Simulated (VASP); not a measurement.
# SiGe3 (P4/mmm) in VASP: notebook

SiGe3 is run at these levels: PBE; tasks: relaxation of cell and atoms, single point.

All numbers are computed with VASP 6.6.1; they aren't measurements. Logs are shortened: lines on timing, memory, paths and dates and some standing lists are left out, and cuts for length are marked.

## Step 1: The cell of the first run

It takes space group P4/mmm (No. 123, tetragonal). Conventional cell: a = 2.956 Å, b = 2.956 Å, c = 8.361 Å, α = 90.00°, β = 90.00°, γ = 90.00°. Si (site symmetry 4/mmm) has 4 Si at 2.96 Å and 8 Ge at 2.96 Å within 3.9 Å. Ge (site symmetry 4mm) has 8 Ge at 2.96 Å and 4 Si at 2.96 Å within 3.9 Å. Ge (site symmetry 4/mmm) has 12 Ge at 2.96 Å within 3.9 Å.

## Step 2: Relaxation of cell and atoms, PBE

The input, INCAR:

```
SYSTEM = SiGe3
PREC = Accurate ; ENCUT = 600
EDIFF = 1E-6 ; ISMEAR = 0
SIGMA = 0.1 ; LREAL = .False.
LASPH = .True. ; NELM = 60
ALGO = Normal ; ISIF = 3
LWAVE = .False. ; LCHARG = .False.
GGA = PE ; IBRION = 2
NSW = 90 ; EDIFFG = -0.04
```

The input, KPOINTS:

```
regular mesh
0
Gamma
  6 6 2
  0 0 0
```

The input, POSCAR:

```
SiGe3
1.0
    2.9559021900      0.0000000000      0.0000000000
    0.0000000000      2.9559021900      0.0000000000
    0.0000000000      0.0000000000      8.3605539500
Si Ge
1 3
Direct
    0.5000000000      0.5000000000      0.5000000000
    0.0000000000      0.0000000000      0.7500000000
    0.5000000000      0.5000000000      0.0000000000
    0.0000000000      0.0000000000      0.2500000000
```

Potentials or basis: VASP PAW PBE potentials, release 64 (Si, Ge_d).

Started as:

```sh
> cat potpaw_PBE.64/Si/POTCAR potpaw_PBE.64/Ge_d/POTCAR > POTCAR
> mpirun -np 1 vasp_std > vasp.out
```

OUTCAR:

```text
SYSTEM = SiGe3
   PREC = Accurate
   ENCUT = 600
   EDIFF = 1E-6
   ISMEAR = 0
   LREAL = .False.
   LASPH = .True.
   NELM = 60
   ISIF = 3
   GGA = PE
   IBRION = 2
   NSW = 90
   EDIFFG = -0.04

 ion  position               nearest neighbor table
   1  0.500  0.500  0.500-   2 2.96   4 2.96   2 2.96   4 2.96   2 2.96   4 2.96   2 2.96   4 2.96

   2  0.000  0.000  0.750-   1 2.96   1 2.96   1 2.96   1 2.96
   3  0.500  0.500  0.000-
   4  0.000  0.000  0.250-   1 2.96   1 2.96   1 2.96   1 2.96

  LATTYP: Found a simple tetragonal cell.
 ALAT       =     2.9559021900
 C/A-ratio  =     2.8284271307

  Lattice vectors:

 A1 = (   2.9559021900,   0.0000000000,   0.0000000000)
 A2 = (   0.0000000000,   2.9559021900,   0.0000000000)
 A3 = (   0.0000000000,   0.0000000000,   8.3605539500)

Analysis of symmetry for initial positions (statically):
=====================================================================
 Subroutine PRICEL returns:
 Original cell was already a primitive cell.

 Routine SETGRP: Setting up the symmetry group for a
 simple tetragonal supercell.

 Subroutine GETGRP returns: Found 16 space group operations
 (whereof 16 operations were pure point group operations)
 out of a pool of 16 trial point group operations.

The static configuration has the point symmetry D_4h.

Analysis of symmetry for dynamics (positions and initial velocities):
=====================================================================
 Subroutine PRICEL returns:
 Original cell was already a primitive cell.

 Routine SETGRP: Setting up the symmetry group for a
 simple tetragonal supercell.

 Subroutine GETGRP returns: Found 16 space group operations
 (whereof 16 operations were pure point group operations)
 out of a pool of 16 trial point group operations.

The dynamic configuration has the point symmetry D_4h.

 Subroutine INISYM returns: Found 16 space group operations
 (whereof 16 operations are pure point group operations),
 and found     1 'primitive' translations

----------------------------------------------------------------------------------------

                                     Primitive cell

  volume of cell :      73.0492

  direct lattice vectors                    reciprocal lattice vectors
     2.955902190  0.000000000  0.000000000     0.338306187  0.000000000  0.000000000
     0.000000000  2.955902190  0.000000000     0.000000000  0.338306187  0.000000000
     0.000000000  0.000000000  8.360553950     0.000000000  0.000000000  0.119609299

  length of vectors
     2.955902190  2.955902190  8.360553950     0.338306187  0.338306187  0.119609299

  position of ions in fractional coordinates (direct lattice)
     0.500000000  0.500000000  0.500000000
     0.000000000  0.000000000  0.750000000
     0.500000000  0.500000000  0.000000000
     0.000000000  0.000000000  0.250000000

  ion indices of the primitive-cell ions
   primitive index   ion index
                 1           1
                 2           2
                 3           3
                 4           4

----------------------------------------------------------------------------------------

 KPOINTS: regular mesh

Automatic generation of k-mesh.
 Grid dimensions read from file:
 generate k-points for:    6    6    2

 Generating k-lattice:

  Cartesian coordinates                     Fractional coordinates (reciprocal lattice)
     0.056384365  0.000000000  0.000000000     0.166666667  0.000000000  0.000000000
     0.000000000  0.056384365  0.000000000     0.000000000  0.166666667  0.000000000
     0.000000000  0.000000000  0.059804650     0.000000000  0.000000000  0.500000000

  Length of vectors
     0.056384365  0.056384365  0.059804650

  Shift w.r.t. Gamma in fractional coordinates (k-lattice)
     0.000000000  0.000000000  0.000000000

 Subroutine IBZKPT returns following result:
 ===========================================

 Found     20 irreducible k-points:

 Following reciprocal coordinates:
            Coordinates               Weight
  0.000000  0.000000  0.000000      1.000000
  0.166667  0.000000  0.000000      4.000000
  0.333333  0.000000  0.000000      4.000000
  0.500000  0.000000  0.000000      2.000000
  0.166667  0.166667  0.000000      4.000000
  0.333333  0.166667  0.000000      8.000000
[... 12 lines left out ...]
  0.500000  0.333333  0.500000      4.000000
  0.500000  0.500000  0.500000      1.000000
   k-points           NKPTS =     20   k-points in BZ     NKDIM =     20   number of bands    NBANDS=     27
   number of dos      NEDOS =    301   number of ions     NIONS =      4
   total plane-waves  NPLWV =  40320
   dimension x,y,z NGX =    24 NGY =   24 NGZ =   70
   dimension x,y,z NGXF=    48 NGYF=   48 NGZF=  140
   ions per type =               1   3
   NGX,Y,Z   is equivalent  to a cutoff of  13.50, 13.50, 13.92 a.u.
   NGXF,Y,Z  is equivalent  to a cutoff of  27.00, 27.00, 27.84 a.u.
 SYSTEM =  SiGe3
   PREC   = accura    normal or accurate (medium, high low for compatibility)
   ISTART =      0    job   : 0-new  1-cont  2-samecut
   ICHARG =      2    charge: 1-file 2-atom 10-const
   ISPIN  =      1    spin polarized calculation?
   LNONCOLLINEAR =      F non collinear calculations
   LSORBIT =      F    spin-orbit coupling
   LASPH  =      T    aspherical Exc in radial PAW
   ENCUT  =  600.0 eV  44.10 Ry    6.64 a.u.   5.90  5.90 16.70*2*pi/ulx,y,z
   NELM   =     60;   NELMIN=  2; NELMDL= -5     # of ELM steps
   EDIFF  = 0.1E-05   stopping-criterion for ELM
   LREAL  =      F    real-space projection
   EDIFFG = -.4E-01   stopping-criterion for IOM
   NSW    =     90    number of steps for IOM
   IBRION =      2    ionic relax: 0-MD 1-quasi-New 2-CG
   NFREE  =      1    steps in history (QN), initial steepest desc. (CG)
   ISIF   =      3    stress and relaxation
   ISYM   =      2    0-nonsym 1-usesym 2-fastsym
   POTIM  = 0.5000    time-step for ionic-motion
   TEBEG  =    0.0;   TEEND  =   0.0 temperature during run
   PSTRESS=    0.0 pullay stress
   NELECT =      46.0000    total number of electrons
   NUPDOWN=      -1.0000    fix difference up-down
   EMIN   =  10.00;   EMAX   =-10.00  energy-range for DOS
   EFERMI =   0.00;   METHOD = LEGACY
   ISMEAR =     0;   SIGMA  =   0.10  broadening in eV -4-tet -1-fermi 0-gaus
   EFERMI_NEDOS =   21; number of points for ismear=-14 and -15
   IALGO  =     38    algorithm
   IMIX   =      4    mixing-type and parameters
     AMIX     =   0.40;   BMIX     =  1.00
     AMIX_MAG =   1.60;   BMIX_MAG =  1.00
  volume/ion in A,a.u.               =      18.26       123.24
  Fermi-wavevector in a.u.,A,eV,Ry     =   1.403209  2.651681 26.789813  1.968996
  Thomas-Fermi vector in A             =   2.525894
   LORBIT       =      0    0 simple, 1 ext, 2 COOP (PROOUT), +10 PAW based schemes
   GGA     = PE    functional components
   LHFCALC =     F    Hartree Fock is set to
   AEXX    =    0.0000 exact exchange contribution
   IVDW    =     0    specifies the selected vdW correction
   LEPSILON=     F    determine dielectric tensor
   LRPA    =     F    only Hartree local field effects (RPA)
 conjugate gradient relaxation of ions
 non-spin polarized calculation
 Gauss-broadening in eV      SIGMA  =   0.10
  energy-cutoff  :      600.00
  volume of cell :       73.05
 maximum number of plane-waves:      2472
 NGX is ok and might be reduce to    24
   NGX = 11   NGY = 11   NGZ = 33

--------------------------------------- Ionic step        1  -------------------------------------------

 number of electron      46.0000021 magnetization

 Free energy of the ion-electron system (eV)
  ---------------------------------------------------
  ext. energy  EPLUGINS =         0.00000000
  ---------------------------------------------------
  free energy    TOTEN  =       -16.99761506 eV

  energy without entropy =      -16.98811461  energy(sigma->0) =      -16.99286483

------------------------ aborting loop because EDIFF is reached ----------------------------------------

  FORCE on cell =-STRESS in cart. coord.  units (eV):
  Direction    XX          YY          ZZ          XY          YZ          ZX
  --------------------------------------------------------------------------------------
  -------------------------------------------------------------------------------------
  Total        0.3633539      0.3633539      1.0222216      0.0000000     -0.0000000      0.0000000
  in kB        7.9693919      7.9693919     22.4202504      0.0000000     -0.0000000      0.0000000
  external PRESSURE =      12.7863447 kB  Pullay stress =       0.0000000 kB
[... 95 lines left out ...]
  FREE ENERGIE OF THE ION-ELECTRON SYSTEM (eV)
  ---------------------------------------------------
  free  energy   TOTEN  =       -17.0463181892 eV

  energy  without entropy=      -17.0357467717  energy(sigma->0) =      -17.04103248

[... ionic steps 4 to 8 ...]

--------------------------------------- Ionic step        9  -------------------------------------------

 number of electron      46.0000017 magnetization

------------------------ aborting loop because EDIFF is reached ----------------------------------------

  FORCE on cell =-STRESS in cart. coord.  units (eV):
  Direction    XX          YY          ZZ          XY          YZ          ZX
  --------------------------------------------------------------------------------------
  -------------------------------------------------------------------------------------
  Total        0.2234917      0.2234917     -0.3190162      0.0000000     -0.0000000      0.0000000
  in kB        4.8447479      4.8447479     -6.9154825      0.0000000     -0.0000000      0.0000000
  external PRESSURE =       0.9246711 kB  Pullay stress =       0.0000000 kB
[... 61 lines left out ...]
  energy  without entropy=      -17.1388238145  energy(sigma->0) =      -17.14606173

--------------------------------------- Ionic step       11  -------------------------------------------

 number of electron      46.0000036 magnetization

 Free energy of the ion-electron system (eV)
  ---------------------------------------------------
  ext. energy  EPLUGINS =         0.00000000
  ---------------------------------------------------
  free energy    TOTEN  =       -17.15580215 eV

  energy without entropy =      -17.14007057  energy(sigma->0) =      -17.14793636

 E-fermi :   7.1194     XC(G=0): -11.0665

 val. band max:        6.9528570867   @ k =   0.5000   0.3333   0.5000
 cond. band min:       7.1300914291   @ k =   0.5000   0.3333   0.0000
 fundamental gap:      0.1772343423
 Fermi energy:         7.1194232390

 k-point     1 :       0.0000    0.0000    0.0000
  band No.  band energies     occupation
      1     -17.8342      2.00000
      2     -17.8105      2.00000
      3     -17.7582      2.00000
      4     -17.7582      2.00000
      5     -17.7486      2.00000
      6     -17.7479      2.00000
[... 620 lines left out ...]
  FREE ENERGIE OF THE ION-ELECTRON SYSTEM (eV)
  ---------------------------------------------------
  free  energy   TOTEN  =       -17.1558021460 eV

  energy  without entropy=      -17.1400705687  energy(sigma->0) =      -17.14793636

 reached required accuracy - stopping structural energy minimisation
```

It took 2.8 min on 1 thread of Intel Xeon 6975P-C (Granite Rapids), shared host; peak memory 0.21 GiB.

What came out:

```yaml
Free_energy: -17.1558 eV
Relaxed_volume: 18.55 Å³/atom
Relaxed_cell: a = 2.935 Å, b = 2.935 Å, c = 8.613 Å, α = 90.00°, β = 90.00°, γ = 90.00°
Space_group_after_relaxing_to_0.1_Å: P4/mmm (No. 123)
Energy_gained_by_relaxing: 39.5 meV/atom
Ionic_steps: 11
Pressure_after_relaxing: 0.3 GPa
```

Stress tensor (GPa, compression positive):
```
0.29 0.00 0.00
0.00 0.29 0.00
0.00 0.00 0.17
```

The path:
```tsv
step	energy change (eV)	largest force (eV/Å)	pressure (GPa)	volume (Å³)
1	0.0000	0.5277	1.28	73.05
2	-0.0341	0.4618	-0.16	74.60
3	-0.0487	0.3231	-2.21	76.97
4	-0.0707	0.2857	-2.28	76.56
5	-0.1266	0.1599	-1.44	75.34
6	-0.1217	0.2216	1.50	72.87
7	-0.1484	0.0782	-0.25	74.24
8	-0.1485	0.0615	-0.15	74.16
9	-0.1531	0.0493	0.09	73.91
10	-0.1557	0.0017	0.76	73.52
11	-0.1582	0.0015	0.25	74.21
```

Final structure:
```cif
data_structure
_symmetry_space_group_name_H-M 'P 1'
_symmetry_Int_Tables_number 1
_cell_length_a 2.9353
_cell_length_b 2.9353
_cell_length_c 8.6131
_cell_angle_alpha 90.000
_cell_angle_beta 90.000
_cell_angle_gamma 90.000
_cell_volume 74.21
loop_
_atom_site_label
_atom_site_type_symbol
_atom_site_fract_x
_atom_site_fract_y
_atom_site_fract_z
_atom_site_occupancy
Si1 Si 0.50000 0.50000 0.50000 1
Ge1 Ge 0.00000 0.00000 0.72109 1
Ge2 Ge 0.50000 0.50000 0.00000 1
Ge3 Ge 0.00000 0.00000 0.27891 1
```

Caveat: the k points lie up to 0.36 Å⁻¹ apart in the final cell; the highest band isn't always empty, so the run may have too few bands.

## Step 3: Single point, PBE

This run uses another cell than the first one, of 18.43 Å³/atom.

The input, INCAR:

```
SYSTEM = SiGe3
  PREC = Accurate
  ENCUT = 520
  EDIFF = 1E-7
  ISMEAR = 0
  SIGMA = 0.1
  LREAL = .FALSE.
  LASPH = .TRUE.
  NELM = 100
  ALGO = Normal
  ISIF = 2
  LWAVE = .FALSE.
  LCHARG = .FALSE.
  GGA = PE
  NBANDS = 31
```

The input, KPOINTS:

```
Automatic mesh
0
G
  16 16 6
  0 0 0
```

The input, POSCAR:

```
SiGe3
1.0
    2.9253197811      0.0000000000      0.0000000000
    0.0000000000      2.9253197811      0.0000000000
    0.0000000000      0.0000000000      8.6169788239
Si Ge
1 3
Direct
    0.5000000000      0.5000000000      0.5000000000
    0.0000000000      0.0000000000      0.7333510462
    0.5000000000      0.5000000000      0.0000000000
    0.0000000000      0.0000000000      0.2666489538
```

Potentials or basis: VASP PAW PBE potentials, release 64 (Si, Ge_d).

Started as:

```sh
> cat potpaw_PBE.64/Si/POTCAR potpaw_PBE.64/Ge_d/POTCAR > POTCAR
> mpirun -np 1 vasp_std > vasp.out
```

It took 2.4 min on 1 thread of Intel Xeon 6975P-C (Granite Rapids), shared host; peak memory 0.42 GiB.

The run converged. Its results:

| Item | Value |
| --- | --- |
| Free energy | -17.2965 eV |
| Pressure | -0.1 GPa |
| Band gap on the k mesh | zero (bands 23 and 24 overlap by 5.52 eV) |

Forces on the atoms (eV/Å):
```
Si   0.000  0.000  0.000
Ge   0.000  0.000 -0.002
Ge   0.000  0.000  0.000
Ge   0.000  0.000  0.002
```

Levels at points of the mesh, in eV from the Fermi level:
| k point | band 21 | band 22 | band 23 | band 24 | band 25 | band 26 |
| --- | --- | --- | --- | --- | --- | --- |
| (0.00, 0.00, 0.00) | 2.87 | 2.87 | 3.40 | 3.87 | 4.94 | 4.94 |
| (0.50, 0.00, 0.00) | -5.61 | -1.12 | -0.86 | -0.33 | -0.22 | 6.36 |
| (0.50, 0.50, 0.00) | -4.10 | -2.32 | -2.32 | -2.11 | -2.11 | -0.42 |
| (0.00, 0.00, 0.50) | -0.67 | 3.06 | 3.06 | 3.91 | 3.91 | 5.73 |
| (0.50, 0.00, 0.50) | -4.08 | -3.92 | -3.36 | 2.83 | 3.34 | 3.62 |
| (0.50, 0.50, 0.50) | -4.12 | -3.44 | -3.44 | -0.24 | -0.24 | 0.39 |

A closer look at the VASP input:

The output of one of the VASP runs behind these results (SiGe3, PBE, 6×6×2 mesh) holds a warning:

```
Your highest band is occupied at some k-points! Unless you are
performing a calculation for an insulator or semiconductor, without
unoccupied bands, you have included TOO FEW BANDS!! Please increase
the parameter NBANDS in file INCAR to ensure that the highest band
is unoccupied at all k-points. It is always recommended to include
a few unoccupied bands to accelerate the convergence of
molecular-dynamics runs (even for insulators or semiconductors),
since the presence of unoccupied bands improves wavefunction
prediction and helps to suppress 'band-crossings'.
```

With 27 bands the highest one wasn't always empty. A run without an empty band can't tell whether further states should be occupied, and if they should, its results are off.

The run was repeated with this line in the INCAR, all else as before:

```
NBANDS = 38
```

The warning no longer appears.

|  | first run | second run |
| --- | --- | --- |
| energy per atom, σ → 0 (eV) | -4.2870 | -4.2870 |
| relaxed volume per atom (Å³) | 18.55 | 18.64 |
| relaxed length of the first cell vector (Å) | 2.935 | 2.939 |
| relaxed length of the third cell vector (Å) | 8.613 | 8.635 |

Here the values hardly move, which could only be known by checking.

Both runs used VASP 6.6.1, the later one in a build with local bug fixes. The second took 5.8 min on one core of an Intel Xeon 6975P-C, on a shared host.
